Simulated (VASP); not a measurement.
# Re in VASP: notebook

The runs below take Re through work function, with PBEsol.

All numbers are computed with VASP 6.6.1; they aren't measurements. Logs are shortened: lines on timing, memory, paths and dates and some standing lists are left out, and cuts for length are marked.

## (1) The slab as given

The cell holds a slab with vacuum, 12 atoms: a = 2.760 Å, b = 4.457 Å, c = 28.748 Å, α = 90.00°, β = 90.00°, γ = 90.00°.

The cell was built by a generator and needn't be a form met in nature.

## (2) Work function, PBEsol

INCAR reads:

```
SYSTEM = Re
PREC = Accurate
ENCUT = 520
EDIFF = 1E-6
ISMEAR = 1
SIGMA = 0.1
LREAL = .FALSE.
LASPH = .TRUE.
NELM = 100
ALGO = Normal
ISIF = 2
LWAVE = .FALSE.
LCHARG = .FALSE.
LDIPOL = .TRUE.
IDIPOL = 3
DIPOL = 0.5 0.5 0.500
GGA = PS
LVHAR = .TRUE.
LVACPOTAV = .TRUE.
```

KPOINTS reads:

```
regular mesh
0
G
  12 8 1
  0 0 0
```

POSCAR reads:

```
Re
1.0
    2.7600000000      0.0000000000      0.0000000000
    0.0000000000      4.4574000000      0.0000000000
    0.0000000000      0.0000000000     28.7478939448
Re
12
Direct
    0.0000000000      0.0000000000      0.2782812548
    0.5000000000      0.0000000000      0.3614257843
    0.5000000000      0.5000000000      0.3059960980
    0.0000000000      0.0000000000      0.4445703137
    0.0000000000      0.5000000000      0.3891406274
    0.5000000000      0.0000000000      0.5277148431
    0.5000000000      0.5000000000      0.4722851569
    0.0000000000      0.0000000000      0.6108593726
    0.0000000000      0.5000000000      0.5554296863
    0.5000000000      0.0000000000      0.6940039020
    0.5000000000      0.5000000000      0.6385742157
    0.0000000000      0.5000000000      0.7217187452
```

Potentials or basis: VASP PAW PBE potentials, release 64 (Re).

Command:

```
cat potpaw_PBE.64/Re/POTCAR > POTCAR
mpirun -np 1 vasp_std > vasp.out
```

OUTCAR:

```text
SYSTEM = Re
   PREC = Accurate
   ENCUT = 520
   EDIFF = 1E-6
   ISMEAR = 1
   LREAL = .FALSE.
   LASPH = .TRUE.
   NELM = 100
   ISIF = 2
   GGA = PS

 ion  position               nearest neighbor table
   1  0.000  0.000  0.278-   3 2.74   3 2.74   3 2.74   3 2.74   2 2.76   2 2.76
   2  0.500  0.000  0.361-   5 2.74   5 2.74   5 2.74   5 2.74   3 2.74   3 2.74   4 2.76   4 2.76
                             1 2.76   1 2.76
   3  0.500  0.500  0.306-   2 2.74   2 2.74   1 2.74   1 2.74   1 2.74   1 2.74   5 2.76   5 2.76

   4  0.000  0.000  0.445-   5 2.74   5 2.74   7 2.74   7 2.74   7 2.74   7 2.74   2 2.76   2 2.76
                             6 2.76   6 2.76
   5  0.000  0.500  0.389-   2 2.74   2 2.74   2 2.74   2 2.74   4 2.74   4 2.74   3 2.76   3 2.76
                             7 2.76   7 2.76
   6  0.500  0.000  0.528-   7 2.74   7 2.74   9 2.74   9 2.74   9 2.74   9 2.74   4 2.76   4 2.76
                             8 2.76   8 2.76
   7  0.500  0.500  0.472-   6 2.74   6 2.74   4 2.74   4 2.74   4 2.74   4 2.74   9 2.76   9 2.76
                             5 2.76   5 2.76
   8  0.000  0.000  0.611-  11 2.74  11 2.74  11 2.74  11 2.74   9 2.74   9 2.74  10 2.76  10 2.76
                             6 2.76   6 2.76
   9  0.000  0.500  0.555-   8 2.74   8 2.74   6 2.74   6 2.74   6 2.74   6 2.74  11 2.76  11 2.76
                             7 2.76   7 2.76
  10  0.500  0.000  0.694-  11 2.74  11 2.74  12 2.74  12 2.74  12 2.74  12 2.74   8 2.76   8 2.76

  11  0.500  0.500  0.639-   8 2.74   8 2.74   8 2.74   8 2.74  10 2.74  10 2.74   9 2.76   9 2.76
                            12 2.76  12 2.76
  12  0.000  0.500  0.722-  10 2.74  10 2.74  10 2.74  10 2.74  11 2.76  11 2.76

  LATTYP: Found a simple orthorhombic cell.
 ALAT       =     2.7600000000
 B/A-ratio  =     1.6150000000
 C/A-ratio  =    10.4159036032

  Lattice vectors:

 A1 = (   2.7600000000,   0.0000000000,   0.0000000000)
 A2 = (   0.0000000000,   4.4574000000,   0.0000000000)
 A3 = (   0.0000000000,   0.0000000000,  28.7478939448)

Analysis of symmetry for initial positions (statically):
=====================================================================
 Subroutine PRICEL returns:
 Original cell was already a primitive cell.

 Routine SETGRP: Setting up the symmetry group for a
 simple orthorhombic supercell.

 Subroutine GETGRP returns: Found  8 space group operations
 (whereof  4 operations were pure point group operations)
 out of a pool of  8 trial point group operations.

The static configuration has the point symmetry C_2v.
 The point group associated with its full space group is D_2h.

Analysis of symmetry for dynamics (positions and initial velocities):
=====================================================================
 Subroutine PRICEL returns:
 Original cell was already a primitive cell.

 Routine SETGRP: Setting up the symmetry group for a
 simple orthorhombic supercell.

 Subroutine GETGRP returns: Found  8 space group operations
 (whereof  4 operations were pure point group operations)
 out of a pool of  8 trial point group operations.

The dynamic configuration has the point symmetry C_2v.
 The point group associated with its full space group is D_2h.

 Subroutine INISYM returns: Found  8 space group operations
 (whereof  4 operations are pure point group operations),
 and found     1 'primitive' translations

----------------------------------------------------------------------------------------

                                     Primitive cell

  volume of cell :     353.6688

  direct lattice vectors                    reciprocal lattice vectors
     2.760000000  0.000000000  0.000000000     0.362318841  0.000000000  0.000000000
     0.000000000  4.457400000  0.000000000     0.000000000  0.224346031  0.000000000
     0.000000000  0.000000000 28.747893945     0.000000000  0.000000000  0.034785157

  length of vectors
     2.760000000  4.457400000 28.747893945     0.362318841  0.224346031  0.034785157

  position of ions in fractional coordinates (direct lattice)
     0.000000000  0.000000000  0.278281255
     0.500000000  0.000000000  0.361425784
     0.500000000  0.500000000  0.305996098
     0.000000000  0.000000000  0.444570314
     0.000000000  0.500000000  0.389140627
     0.500000000  0.000000000  0.527714843
     0.500000000  0.500000000  0.472285157
     0.000000000  0.000000000  0.610859373
     0.000000000  0.500000000  0.555429686
[... 35 lines left out ...]
     0.030193237  0.028043254  0.034785157

  Shift w.r.t. Gamma in fractional coordinates (k-lattice)
     0.000000000  0.000000000  0.000000000

 Subroutine IBZKPT returns following result:
 ===========================================

 Found     35 irreducible k-points:

 Following reciprocal coordinates:
            Coordinates               Weight
  0.000000  0.000000  0.000000      1.000000
  0.083333  0.000000  0.000000      2.000000
  0.166667  0.000000  0.000000      2.000000
  0.250000  0.000000  0.000000      2.000000
  0.333333  0.000000  0.000000      2.000000
  0.416667  0.000000  0.000000      2.000000
[... 16 lines left out ...]
  0.083333  0.375000  0.000000      4.000000
  0.166667  0.375000  0.000000      4.000000
 [... further k-points ...]
   k-points           NKPTS =     35   k-points in BZ     NKDIM =     35   number of bands    NBANDS=     50
   number of dos      NEDOS =    301   number of ions     NIONS =     12
   total plane-waves  NPLWV = 186624
   dimension x,y,z NGX =    24 NGY =   36 NGZ =  216
   dimension x,y,z NGXF=    48 NGYF=   72 NGZF=  432
   ions per type =              12
   NGX,Y,Z   is equivalent  to a cutoff of  14.46, 13.43, 12.49 a.u.
   NGXF,Y,Z  is equivalent  to a cutoff of  28.91, 26.85, 24.98 a.u.
 SYSTEM =  Re
   PREC   = accura    normal or accurate (medium, high low for compatibility)
   ISTART =      0    job   : 0-new  1-cont  2-samecut
   ICHARG =      2    charge: 1-file 2-atom 10-const
   ISPIN  =      1    spin polarized calculation?
   LNONCOLLINEAR =      F non collinear calculations
   LSORBIT =      F    spin-orbit coupling
   LASPH  =      T    aspherical Exc in radial PAW
   ENCUT  =  520.0 eV  38.22 Ry    6.18 a.u.   5.13  8.29 53.45*2*pi/ulx,y,z
   NELM   =    100;   NELMIN=  2; NELMDL= -5     # of ELM steps
   EDIFF  = 0.1E-05   stopping-criterion for ELM
   LREAL  =      F    real-space projection
   EDIFFG = 0.1E-04   stopping-criterion for IOM
   NSW    =      0    number of steps for IOM
   IBRION =     -1    ionic relax: 0-MD 1-quasi-New 2-CG
   NFREE  =      0    steps in history (QN), initial steepest desc. (CG)
   ISIF   =      2    stress and relaxation
   ISYM   =      2    0-nonsym 1-usesym 2-fastsym
   POTIM  = 0.5000    time-step for ionic-motion
   TEBEG  =    0.0;   TEEND  =   0.0 temperature during run
   PSTRESS=    0.0 pullay stress
   NELECT =      84.0000    total number of electrons
   NUPDOWN=      -1.0000    fix difference up-down
   EMIN   =  10.00;   EMAX   =-10.00  energy-range for DOS
   EFERMI =   0.00;   METHOD = LEGACY
   ISMEAR =     1;   SIGMA  =   0.10  broadening in eV -4-tet -1-fermi 0-gaus
   EFERMI_NEDOS =   21; number of points for ismear=-14 and -15
   IALGO  =     38    algorithm
   IMIX   =      4    mixing-type and parameters
     AMIX     =   0.40;   BMIX     =  1.00
     AMIX_MAG =   1.60;   BMIX_MAG =  1.00
  volume/ion in A,a.u.               =      29.47       198.89
  Fermi-wavevector in a.u.,A,eV,Ry     =   1.013839  1.915878 13.985015  1.027870
  Thomas-Fermi vector in A             =   2.147031
   LORBIT       =      0    0 simple, 1 ext, 2 COOP (PROOUT), +10 PAW based schemes
   GGA     = PS    functional components
   LHFCALC =     F    Hartree Fock is set to
   AEXX    =    0.0000 exact exchange contribution
   IVDW    =     0    specifies the selected vdW correction
   LEPSILON=     F    determine dielectric tensor
   LRPA    =     F    only Hartree local field effects (RPA)
 non-spin polarized calculation
 Methfessel and Paxton  Order N= 1 SIGMA  =   0.10
  energy-cutoff  :      520.00
  volume of cell :      353.67
 maximum number of plane-waves:      9580
 NGX is ok and might be reduce to    24
   NGX = 11   NGY = 17   NGZ =107

 number of electron      84.0000002 magnetization

 dipolmoment           0.000000      0.000000     -0.000000 electrons x Angstroem

 Free energy of the ion-electron system (eV)
  ---------------------------------------------------
  ext. energy  EPLUGINS =         0.00000000
  ---------------------------------------------------
  free energy    TOTEN  =      -155.07308151 eV

  energy without entropy =     -155.06759803  energy(sigma->0) =     -155.07125369

 E-fermi :   1.5153     XC(G=0):  -7.7046

 val. band max:        1.5107897593   @ k =   0.3333   0.3750   0.0000
 cond. band min:       1.5159191299   @ k =   0.3333   0.2500   0.0000
 fundamental gap:      0.0051293706
 Fermi energy:         1.5153434924

 k-point     1 :       0.0000    0.0000    0.0000
  band No.  band energies     occupation
      1      -8.1723      2.00000
      2      -7.5293      2.00000
      3      -6.5056      2.00000
      4      -5.4599      2.00000
      5      -4.9258      2.00000
      6      -4.7928      2.00000
[... 1261 lines left out ...]
     49       2.5351     -0.00000
     50       2.6233     -0.00000

 [... further k-points ...]

------------------------ aborting loop because EDIFF is reached ----------------------------------------

  FORCE on cell =-STRESS in cart. coord.  units (eV):
  Direction    XX          YY          ZZ          XY          YZ          ZX
  --------------------------------------------------------------------------------------
  -------------------------------------------------------------------------------------
  Total      -14.9425169    -16.7142869     -9.7471726      0.0000000      0.0000000      0.0000000
  in kB      -67.6920416    -75.7184493    -44.1562835      0.0000000      0.0000000      0.0000000
  external PRESSURE =     -62.5222582 kB  Pullay stress =       0.0000000 kB

 VOLUME and BASIS-vectors are now :
 -----------------------------------------------------------------------------
  energy-cutoff  :      520.00
  volume of cell :      353.67
      direct lattice vectors                 reciprocal lattice vectors
     2.760000000  0.000000000  0.000000000     0.362318841  0.000000000  0.000000000
     0.000000000  4.457400000  0.000000000     0.000000000  0.224346031  0.000000000
     0.000000000  0.000000000 28.747893945     0.000000000  0.000000000  0.034785157

 POSITION                                       TOTAL-FORCE (eV/Angst)
 -----------------------------------------------------------------------------------
      0.00000      0.00000      8.00000         0.000000      0.000000      1.657575
      1.38000      0.00000     10.39023         0.000000      0.000000     -0.963696
      1.38000      2.22870      8.79674         0.000000      0.000000     -0.208909
      0.00000      0.00000     12.78046         0.000000      0.000000      0.020584
      0.00000      2.22870     11.18697         0.000000      0.000000     -0.238526
      1.38000      0.00000     15.17069         0.000000      0.000000      0.014599
      1.38000      2.22870     13.57720         0.000000      0.000000     -0.014599
      0.00000      0.00000     17.56092         0.000000      0.000000      0.238526
      0.00000      2.22870     15.96743         0.000000      0.000000     -0.020584
      1.38000      0.00000     19.95115         0.000000      0.000000      0.208909
      1.38000      2.22870     18.35766         0.000000      0.000000      0.963696
      0.00000      2.22870     20.74789         0.000000      0.000000     -1.657575
 -----------------------------------------------------------------------------------
    total drift:                                0.000000      0.000000     -0.000000

  FREE ENERGIE OF THE ION-ELECTRON SYSTEM (eV)
  ---------------------------------------------------
  free  energy   TOTEN  =      -155.0730815138 eV

  energy  without entropy=     -155.0675980343  energy(sigma->0) =     -155.07125369

 vacuum level on the upper side and lower side of the slab         6.343         6.343
```

Wall time 45 min (1 thread of Intel Xeon 6975P-C (Granite Rapids), shared host); peak memory 0.71 GiB.

What came out:

```
Free energy                     : -155.0731 eV
Largest force                   : 1.658 eV/Å
Band gap on the k mesh          : none (metal or under the smearing width)
Work function of the upper face : 4.83 eV
Work function of the lower face : 4.83 eV
```

Forces on the atoms (eV/Å):
```
Re   0.000  0.000  1.658
Re   0.000  0.000 -0.964
Re   0.000  0.000 -0.209
Re   0.000  0.000  0.021
Re   0.000  0.000 -0.239
Re   0.000  0.000  0.015
Re   0.000  0.000 -0.015
Re   0.000  0.000  0.239
Re   0.000  0.000 -0.021
Re   0.000  0.000  0.209
Re   0.000  0.000  0.964
Re   0.000  0.000 -1.658
```

Caveat: the PAW data sets were made with another functional, which shifts forces and pressure a little.

## (3) Work function, PBEsol

This run uses another cell than the first one, of 18.20 Å³/atom, 0.617 times its volume.

INCAR is that of step 2.

KPOINTS is that of step 2.

POSCAR reads:

```
Re
1.0
    2.7600000000      0.0000000000      0.0000000000
    0.0000000000      4.4574000000      0.0000000000
    0.0000000000      0.0000000000     17.7478939448
Re
12
Direct
    0.0000000000      0.0000000000      0.1408617838
    0.5000000000      0.0000000000      0.2755386150
    0.5000000000      0.5000000000      0.1857540609
    0.0000000000      0.0000000000      0.4102154460
    0.0000000000      0.5000000000      0.3204308919
    0.5000000000      0.0000000000      0.5448922769
    0.5000000000      0.5000000000      0.4551077231
    0.0000000000      0.0000000000      0.6795691081
    0.0000000000      0.5000000000      0.5897845540
    0.5000000000      0.0000000000      0.8142459391
    0.5000000000      0.5000000000      0.7244613850
    0.0000000000      0.5000000000      0.8591382162
```

Potentials or basis: VASP PAW PBE potentials, release 64 (Re).

Command:

```
cat potpaw_PBE.64/Re/POTCAR > POTCAR
mpirun -np 1 vasp_std > vasp.out
```

OUTCAR:

```text
SYSTEM = Re
   PREC = Accurate
   ENCUT = 520
   EDIFF = 1E-6
   ISMEAR = 1
   LREAL = .FALSE.
   LASPH = .TRUE.
   NELM = 100
   ISIF = 2
   GGA = PS

 ion  position               nearest neighbor table
   1  0.000  0.000  0.141-   3 2.74   3 2.74   3 2.74   3 2.74   2 2.76   2 2.76
   2  0.500  0.000  0.276-   5 2.74   5 2.74   5 2.74   5 2.74   3 2.74   3 2.74   4 2.76   4 2.76
                             1 2.76   1 2.76
   3  0.500  0.500  0.186-   1 2.74   1 2.74   1 2.74   1 2.74   2 2.74   2 2.74   5 2.76   5 2.76

   4  0.000  0.000  0.410-   7 2.74   7 2.74   7 2.74   7 2.74   5 2.74   5 2.74   6 2.76   6 2.76
[... 1523 lines left out ...]
  energy-cutoff  :      520.00
  volume of cell :      218.34
      direct lattice vectors                 reciprocal lattice vectors
     2.760000000  0.000000000  0.000000000     0.362318841  0.000000000  0.000000000
     0.000000000  4.457400000  0.000000000     0.000000000  0.224346031  0.000000000
     0.000000000  0.000000000 17.747893945     0.000000000  0.000000000  0.056344714

 POSITION                                       TOTAL-FORCE (eV/Angst)
 -----------------------------------------------------------------------------------
      0.00000      0.00000      2.50000         0.000000      0.000000      1.501701
      1.38000      0.00000      4.89023         0.000000      0.000000     -0.954335
      1.38000      2.22870      3.29674         0.000000      0.000000     -0.204909
      0.00000      0.00000      7.28046         0.000000      0.000000      0.037194
      0.00000      2.22870      5.68697         0.000000      0.000000     -0.253354
      1.38000      0.00000      9.67069         0.000000      0.000000      0.028590
      1.38000      2.22870      8.07720         0.000000      0.000000     -0.028590
      0.00000      0.00000     12.06092         0.000000      0.000000      0.253354
      0.00000      2.22870     10.46743         0.000000      0.000000     -0.037194
      1.38000      0.00000     14.45115         0.000000      0.000000      0.204909
      1.38000      2.22870     12.85766         0.000000      0.000000      0.954335
      0.00000      2.22870     15.24789         0.000000      0.000000     -1.501701
 -----------------------------------------------------------------------------------
    total drift:                                0.000000     -0.000000      0.000000

  FREE ENERGIE OF THE ION-ELECTRON SYSTEM (eV)
  ---------------------------------------------------
  free  energy   TOTEN  =      -155.1540001054 eV

  energy  without entropy=     -155.1493578310  energy(sigma->0) =     -155.15245268
```

stdout:

```text
POSCAR found type information on POSCAR Re
 POSCAR found :  1 types and      12 ions
 scaLAPACK will be used
 -----------------------------------------------------------------------------
|                                                                             |
[... 73 lines left out ...]
|     field-free region was found. Please increase the size of  your cell     |
|     in the dimension of the dipole correction to obtain accurate            |
|     workfunction values.                                                    |
|                                                                             |
 -----------------------------------------------------------------------------
```

It took 16 min on 1 thread of Intel Xeon 6975P-C (Granite Rapids), shared host; peak memory 0.48 GiB.

Results:

- Free energy: -155.1540 eV
- Largest force: 1.502 eV/Å
- Band gap on the k mesh: none (metal or under the smearing width)

Forces in eV/Å, atoms in the order of the input:
```
Re   0.000  0.000  1.502
Re   0.000  0.000 -0.954
Re   0.000  0.000 -0.205
Re   0.000  0.000  0.037
Re   0.000  0.000 -0.253
Re   0.000  0.000  0.029
Re   0.000  0.000 -0.029
Re   0.000  0.000  0.253
Re   0.000  0.000 -0.037
Re   0.000  0.000  0.205
Re   0.000  0.000  0.954
Re   0.000  0.000 -1.502
```

Caveat: the PAW data sets were made with another functional, which shifts forces and pressure a little. Spin-orbit coupling is left out, which matters for the levels of Re.

(Part 1 of 2 ends here.)

The «fundamental gap» in VASP's log is the distance between the sampled levels on either side of the Fermi energy, which even a metal has on a finite mesh.

A closer look at the VASP input:

There is a warning in the output of one of the VASP runs behind these results (Re, PBEsol, 12×8×1 mesh):

```
The minimum charge density times volume of the cell along the axis
of the dipole correction is larger 1E-1, which could mean that your
workfunction is not accurate as there is no field free region in
your cell. Please consider either increasing the size of your cell
along the dipole correction (vacuum dimension) or perhaps
increasing the precision of your calculation.
```

The vacuum is too thin. The density hasn't died away where the dipole correction puts its step in the potential, so the correction isn't reliable.

The run was repeated with 8 Å more vacuum around the slab, and nothing else changed.

The warning no longer appears.

|  | first run | second run |
| --- | --- | --- |
| energy per atom, σ → 0 (eV) | -12.9294 | -12.9226 |
| largest force on an atom (eV/Å) | 1.502 | 1.660 |

With the change the largest force rises by 0.158 eV/Å and the energy per atom rises by 0.0068 eV. As far as this setting goes, the second run's values are the better ones. The other settings are as before, and weren't tested. A separate warning, that VASP found no points to average the vacuum level over, does appear in the second run's output, so the level should be checked against the potential. The second run is a new one, and none of those above.

Both runs used VASP 6.6.1, the later one in a build with local bug fixes that don't change this comparison. The second took 88 min on one core of an Intel Xeon Platinum 8375C, on a shared host.
